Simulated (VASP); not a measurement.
# InSe: formation energy of a vacancy on the Se site, part 3 of 7

Aim: the formation energy and local structure of a vacancy on the Se site in InSe. The start is a cell from a database of measured crystal structures.

VASP 6.6.1, plane waves and PAW; the level of theory is named at each step.

So far. Step 2 (The host at zero pressure): The run ended after 19 ionic steps, 1.943 eV below its first step, once forces and stress met EDIFFG = -0.02.

The database entry behind the starting cell differs from later determinations by our own check (c about 1.7 % long), so it need not match the best structure at ambient conditions.

## Step 3: Screening in the host (continued)

Level of this step: PBE; plane waves and PAW (In, Se) (VASP).

From OUTCAR (step 3):

```text
  LATTYP: Found a hexagonal cell.
 ALAT       =     4.0527192663
 C/A-ratio  =     4.2781535578

 Found     14 irreducible k-points:

   k-points           NKPTS =     14   k-points in BZ     NKDIM =     14   number of bands    NBANDS=     26

   dimension x,y,z NGX =    24 NGY =   24 NGZ =   98
   dimension x,y,z NGXF=    48 NGYF=   48 NGZF=  196

   ENCUT  =  300.0 eV  22.05 Ry    4.70 a.u.   5.72  5.72 24.49*2*pi/ulx,y,z

   NELECT =      36.0000    total number of electrons

  Total        2.7626715      2.7626715      2.5754937     -0.0000000     -0.0000000      0.0000000
  in kB       17.9478842     17.9478842     16.7318710     -0.0000000     -0.0000000      0.0000000
  external PRESSURE =      17.5425465 kB  Pullay stress =       0.0000000 kB

  energy-cutoff  :      300.00
  volume of cell :      246.62
      direct lattice vectors                 reciprocal lattice vectors
     4.052719266  0.000000000  0.000000000     0.246747908  0.142459971  0.000000000
    -2.026359633  3.509757839  0.000000000     0.000000000  0.284919942  0.000000000
     0.000000000  0.000000000 17.338155348     0.000000000  0.000000000  0.057676263

 POSITION                                       TOTAL-FORCE (eV/Angst)
 -----------------------------------------------------------------------------------
      2.02636      1.16992     14.39799        -0.000000      0.000000     -0.147010
     -0.00000      2.33984      5.72891        -0.000000      0.000000     -0.147010
      2.02636      1.16992     11.60924        -0.000000     -0.000000      0.147010
     -0.00000      2.33984      2.94017        -0.000000      0.000000      0.147010
      2.02636      1.16992      6.99558         0.000000      0.000000      0.228268
     -0.00000      2.33984     15.66465         0.000000     -0.000000      0.228268
      2.02636      1.16992      1.67350         0.000000      0.000000     -0.228268
     -0.00000      2.33984     10.34258         0.000000      0.000000     -0.228268
 -----------------------------------------------------------------------------------
    total drift:                                0.000000     -0.000000      0.000000

 MACROSCOPIC STATIC DIELECTRIC TENSOR (including local field effects in DFT)
 ------------------------------------------------------
           8.190174    -0.000000     0.000000
          -0.000000     8.190174     0.000000
           0.000000     0.000000    14.591865
 ------------------------------------------------------

 PIEZOELECTRIC TENSOR (including local field effects)  for field in x, y, z        (C/m^2)
          XX          YY          ZZ          XY          YZ          ZX
  --------------------------------------------------------------------------------
  x     0.00000     0.00000     0.00000     0.00000     0.00000     0.00000
  y     0.00000     0.00000     0.00000     0.00000     0.00000     0.00000
  z     0.00000     0.00000     0.00000     0.00000     0.00000     0.00000

 BORN EFFECTIVE CHARGES (including local field effects) (in |e|, cummulative output)
 ---------------------------------------------------------------------------------
 ion    1
    1     2.52280    -0.00000    -0.00000
    2    -0.00000     2.52280     0.00000
    3    -0.00000     0.00000     0.97319
 ion    2
    1     2.52280    -0.00000     0.00000
    2    -0.00000     2.52280    -0.00000
    3     0.00000     0.00000     0.97319
 ion    3
    1     2.52280    -0.00000     0.00000
    2    -0.00000     2.52280    -0.00000
    3     0.00000     0.00000     0.97319
 ion    4
    1     2.52280    -0.00000    -0.00000
    2    -0.00000     2.52280     0.00000
    3    -0.00000     0.00000     0.97319
 ion    5
    1    -2.52280     0.00000     0.00000
    2     0.00000    -2.52280    -0.00000
    3    -0.00000     0.00000    -0.97319
 ion    6
    1    -2.52280     0.00000     0.00000
    2     0.00000    -2.52280     0.00000
    3     0.00000     0.00000    -0.97319
 ion    7
    1    -2.52280     0.00000     0.00000
    2     0.00000    -2.52280     0.00000
    3     0.00000    -0.00000    -0.97319
 ion    8
    1    -2.52280     0.00000     0.00000
    2     0.00000    -2.52280    -0.00000
    3    -0.00000     0.00000    -0.97319

 Eigenvectors and eigenvalues of the dynamical matrix
 ----------------------------------------------------

   1 f  =    6.813139 THz    42.808213 2PiTHz  227.261847 cm-1    28.176865 meV
             X         Y         Z           dx          dy          dz
      2.026360  1.169919 14.397989     0.000000    0.000000    0.415119
     -0.000000  2.339839  5.728911     0.000000    0.000000   -0.415119
      2.026360  1.169919 11.609244     0.000000    0.000000   -0.415119
     -0.000000  2.339839  2.940167     0.000000    0.000000    0.415119
      2.026360  1.169919  6.995577    -0.000000   -0.000000    0.278704
     -0.000000  2.339839 15.664655    -0.000000   -0.000000   -0.278704
      2.026360  1.169919  1.673500    -0.000000   -0.000000   -0.278704
     -0.000000  2.339839 10.342578    -0.000000   -0.000000    0.278704

   2 f  =    6.795878 THz    42.699762 2PiTHz  226.686093 cm-1    28.105481 meV
             X         Y         Z           dx          dy          dz
      2.026360  1.169919 14.397989    -0.000000    0.000000   -0.412920
     -0.000000  2.339839  5.728911     0.000000    0.000000   -0.412920
[...]
X         Y         Z           dx          dy          dz
      2.026360  1.169919 14.397989    -0.267871    0.173422    0.000000
     -0.000000  2.339839  5.728911    -0.267871    0.173422    0.000000
      2.026360  1.169919 11.609244    -0.267871    0.173422    0.000000
     -0.000000  2.339839  2.940167    -0.267871    0.173422    0.000000
      2.026360  1.169919  6.995577     0.323123   -0.209193   -0.000000
     -0.000000  2.339839 15.664655     0.323123   -0.209193   -0.000000
      2.026360  1.169919  1.673500     0.323123   -0.209193   -0.000000
     -0.000000  2.339839 10.342578     0.323123   -0.209193   -0.000000

   6 f  =    5.373110 THz    33.760249 2PiTHz  179.227672 cm-1    22.221389 meV
             X         Y         Z           dx          dy          dz
      2.026360  1.169919 14.397989    -0.173422   -0.267871    0.000000
     -0.000000  2.339839  5.728911    -0.173422   -0.267871   -0.000000
      2.026360  1.169919 11.609244    -0.173422   -0.267871    0.000000
     -0.000000  2.339839  2.940167    -0.173422   -0.267871   -0.000000
      2.026360  1.169919  6.995577     0.209193    0.323123    0.000000
     -0.000000  2.339839 15.664655     0.209193    0.323123   -0.000000
      2.026360  1.169919  1.673500     0.209193    0.323123    0.000000
     -0.000000  2.339839 10.342578     0.209193    0.323123   -0.000000

   7 f  =    5.372209 THz    33.754585 2PiTHz  179.197605 cm-1    22.217661 meV
             X         Y         Z           dx          dy          dz
      2.026360  1.169919 14.397989     0.266806   -0.172733   -0.000000
     -0.000000  2.339839  5.728911    -0.266806    0.172733    0.000000
      2.026360  1.169919 11.609244     0.266806   -0.172733    0.000000
     -0.000000  2.339839  2.940167    -0.266806    0.172733    0.000000
      2.026360  1.169919  6.995577     0.324003   -0.209763   -0.000000
     -0.000000  2.339839 15.664655    -0.324003    0.209763    0.000000
      2.026360  1.169919  1.673500     0.324003   -0.209763   -0.000000
     -0.000000  2.339839 10.342578    -0.324003    0.209763    0.000000

   8 f  =    5.372209 THz    33.754585 2PiTHz  179.197605 cm-1    22.217661 meV
             X         Y         Z           dx          dy          dz
      2.026360  1.169919 14.397989    -0.172733   -0.266806    0.000000
     -0.000000  2.339839  5.728911     0.172733    0.266806    0.000000
      2.026360  1.169919 11.609244    -0.172733   -0.266806    0.000000
     -0.000000  2.339839  2.940167     0.172733    0.266806    0.000000
      2.026360  1.169919  6.995577    -0.209763   -0.324003   -0.000000
     -0.000000  2.339839 15.664655     0.209763    0.324003   -0.000000
      2.026360  1.169919  1.673500    -0.209763   -0.324003   -0.000000
     -0.000000  2.339839 10.342578     0.209763    0.324003   -0.000000

   9 f  =    5.259291 THz    33.045099 2PiTHz  175.431060 cm-1    21.750670 meV
             X         Y         Z           dx          dy          dz
      2.026360  1.169919 14.397989    -0.259356    0.167912   -0.000000
     -0.000000  2.339839  5.728911    -0.259356    0.167912   -0.000000
      2.026360  1.169919 11.609244     0.259356   -0.167912    0.000000
     -0.000000  2.339839  2.940167     0.259356   -0.167912   -0.000000
      2.026360  1.169919  6.995577     0.329994   -0.213644    0.000000
     -0.000000  2.339839 15.664655     0.329994   -0.213644    0.000000
      2.026360  1.169919  1.673500    -0.329994    0.213644    0.000000
     -0.000000  2.339839 10.342578    -0.329994    0.213644    0.000000

  10 f  =    5.259291 THz    33.045099 2PiTHz  175.431060 cm-1    21.750670 meV
             X         Y         Z           dx          dy          dz
      2.026360  1.169919 14.397989    -0.167912   -0.259356    0.000000
     -0.000000  2.339839  5.728911    -0.167912   -0.259356    0.000000
      2.026360  1.169919 11.609244     0.167912    0.259356    0.000000
     -0.000000  2.339839  2.940167     0.167912    0.259356    0.000000
      2.026360  1.169919  6.995577     0.213644    0.329994   -0.000000
     -0.000000  2.339839 15.664655     0.213644    0.329994    0.000000
      2.026360  1.169919  1.673500    -0.213644   -0.329994   -0.000000
     -0.000000  2.339839 10.342578    -0.213644   -0.329994    0.000000

  11 f  =    5.255663 THz    33.022303 2PiTHz  175.310041 cm-1    21.735665 meV
             X         Y         Z           dx          dy          dz
      2.026360  1.169919 14.397989     0.260424   -0.168601    0.000000
     -0.000000  2.339839  5.728911    -0.260424    0.168601   -0.000000
      2.026360  1.169919 11.609244    -0.260424    0.168601   -0.000000
     -0.000000  2.339839  2.940167     0.260424   -0.168601   -0.000000
    [... 145 further lines ...]
      2.026360  1.169919  1.673500     0.000000   -0.000000   -0.319428
     -0.000000  2.339839 10.342578     0.000000   -0.000000   -0.319428

 MACROSCOPIC STATIC DIELECTRIC TENSOR IONIC CONTRIBUTION
 ------------------------------------------------------
           3.380069    -0.000000     0.000000
          -0.000000     3.380069    -0.000000
           0.000000    -0.000000     0.440378
 ------------------------------------------------------

 ELASTIC MODULI CONTR FROM IONIC RELAXATION (kBar)
 Direction    XX          YY          ZZ          XY          YZ          ZX
 --------------------------------------------------------------------------------
 XX        -386.6564   -112.0105   -204.9487      0.0000     -0.0000     -0.0000
 YY        -112.0105   -386.6564   -204.9487      0.0000      0.0000      0.0000
 ZZ        -204.9487   -204.9487   -648.6444      0.0000     -0.0000     -0.0000
 XY           0.0000      0.0000      0.0000   -137.3230     -0.0000      0.0000
 YZ          -0.0000     -0.0000     -0.0000     -0.0000   -281.0260      0.0000
 ZX          -0.0000      0.0000     -0.0000     -0.0000      0.0000   -339.1738
 --------------------------------------------------------------------------------

 PIEZOELECTRIC TENSOR IONIC CONTR  for field in x, y, z        (C/m^2)
          XX          YY          ZZ          XY          YZ          ZX
  --------------------------------------------------------------------------------
  x    -0.00000     0.00000    -0.00000     0.00000     0.00000     0.00000
  y    -0.00000     0.00000    -0.00000     0.00000     0.00000    -0.00000
  z     0.00000     0.00000    -0.00000    -0.00000     0.00000    -0.00000

[... 2 parts as in an earlier step ...]

[... 3 further parts left out ...]
```

Energies printed during the response cycles are not total energies of the cell. With a direct gap this small, the dielectric response converges slowly with the mesh, so tensor and charges are uncertain; a mesh that holds the point of the least gap tends to give too large a tensor.

Numbers from this step:

```yaml
pressure_of_the_cell: 1.754 GPa
largest_force_of_the_cell: 0.2283 eV/Å
fermi_energy: 2.692 eV
gap_on_the_k_mesh: 0.4912 eV
least_direct_gap_on_the_k_mesh: 0.4912 eV
```

Electronic dielectric tensor with local fields:

```
 8.19  0.00  0.00
 0.00  8.19  0.00
 0.00  0.00 14.59
```

Ionic part of the static dielectric tensor:

```
3.38 0.00 0.00
0.00 3.38 0.00
0.00 0.00 0.44
```

Born effective charge (e), principal values of the symmetric part by kind of site:

```csv
atom,atoms with these values,low,middle,high,mean
In1,4,0.97,2.52,2.52,2.01
Se5,4,-2.52,-2.52,-0.97,-2.01
```

In full for In1:

```
2.52 0.00 0.00
0.00 2.52 0.00
0.00 0.00 0.97
```

Lines of the infrared spectrum (strongest = 100):

```csv
position (cm⁻¹),lines merged,"squared mode dipole, relative"
11,2,0.0
22,1,0.0
36,2,0.0
37,2,0.0
103,1,0.0
106,1,0.0
175,4,0.0
179,4,100
192,1,7.4
202,1,0.0
227,2,0.0
```

The electrons screen with a mean of 10.32 and the ions add 2.40; the sum enters the correction.

Wall times in the study that this comes from, which may hold more runs than are used here (VASP), all on 4 MPI ranks of AMD EPYC 9R45 (Zen 5), shared host:

| run | level | formula | atoms | charge | k-mesh | cutoff | wall time |
| --- | --- | --- | --- | --- | --- | --- | --- |
| cell relaxation | r2SCAN | InSe | 8 | 0 | 5×5×2 | 350 eV | 8.5 min |
| DFPT phonons and dielectric response | PBE | InSe | 8 | 0 | 6×6×2 | 300 eV | 3.8 min |
| SCF | r2SCAN | InSe | 32 | 0 | 2×2×1 | 300 eV | 41 s |
| cell relaxation | r2SCAN | Se | 3 | 0 | 7×7×6 | 300 eV | 17 s |
| cell relaxation | r2SCAN | In | 1 | 0 | 11×11×11 | 300 eV | 11 s |
| relaxation of atoms | r2SCAN | In16Se15 | 31 | 0 | 2×2×1 | 300 eV | 9.9 min |
| relaxation of atoms | r2SCAN | In16Se15 | 31 | +2 | 2×2×1 | 300 eV | 13 min |
| relaxation of atoms | r2SCAN | In16Se15 | 31 | -2 | 2×2×1 | 300 eV | 15 min |

## A fault in the set-up: too coarse a k mesh for the dielectric tensor

The dielectric tensor of the dielectric run of InSe at PBE comes from a 6×6×2 mesh. It converges far more slowly with the k mesh than the energy does, because the transitions with the least energy weigh most and often lie in a small part of the zone. VASP doesn't warn of that, so only denser meshes can show it.

The rerun has a denser mesh (without the modes, to save time). Changes to INCAR:

```diff
-IBRION = 8
-NSW = 1
```

KPOINTS:

```
Automatic mesh
0
Gamma
24 24 8
0 0 0
```

VASP rounds the bands to 28 for these ranks. The runs side by side:

| run | k mesh | ε∞ xx | ε∞ zz | Born charge xx of the first In (e) | Born charge xx of the first Se (e) | wall time |
| --- | --- | --- | --- | --- | --- | --- |
| first run | 6×6×2 | 8.190 | 14.592 | 2.523 | -2.523 | 3.8 min |
| the same again | 6×6×2 | 8.190 | 14.592 | 2.523 | -2.523 | 4.1 min |
| test | 9×9×3 | 7.702 | 8.951 | 2.465 | -2.465 | 2.6 min |
| test | 12×12×4 | 7.650 | 7.739 | 2.460 | -2.460 | 5.1 min |
| test | 18×18×6 | 7.649 | 7.262 | 2.459 | -2.459 | 13 min |
| rerun | 24×24×8 | 7.651 | 7.196 | 2.459 | -2.459 | 28 min |

The last two rows agree within 0.067 in ε∞ and 0.001 e, so these results are converged in this setting to about that. The first run was on 4 MPI ranks of AMD EPYC 9R45 (Zen 5), shared host. The new runs used another build of VASP 6.6.1, on 16 MPI ranks of AMD EPYC (Zen 3) in a virtual machine, shared host.

ε∞ xx goes from 8.190 to 7.651 (-6.6 %), ε∞ zz goes from 14.592 to 7.196 (-50.7 %) and the Born charge xx of the first In goes from 2.523 to 2.459 e (-2.5 %). These values supersede the first ones. Other numbers and conclusions above still rest on the first settings, and may be off too.

(Part 3 of 7 ends here.)

[Lines on the potential files, build, host, timing and source positions are cut from VASP's logs without a mark.]

[Logs are printed without paths, hosts, clocks, repeated set-up lines and the standing remarks that a program may print on its own settings, such as how far it seeks lower states.]

[Hosts, paths, dates, database ids (printed as entryN), source tags and the programs' standing remarks are cut or masked in the printed files.]

[In band tables of VASP the shares of atoms and orbitals are scaled to a sum of 1 inside the atoms' spheres.]

[Runs that stopped without an error message from VASP are left out.]
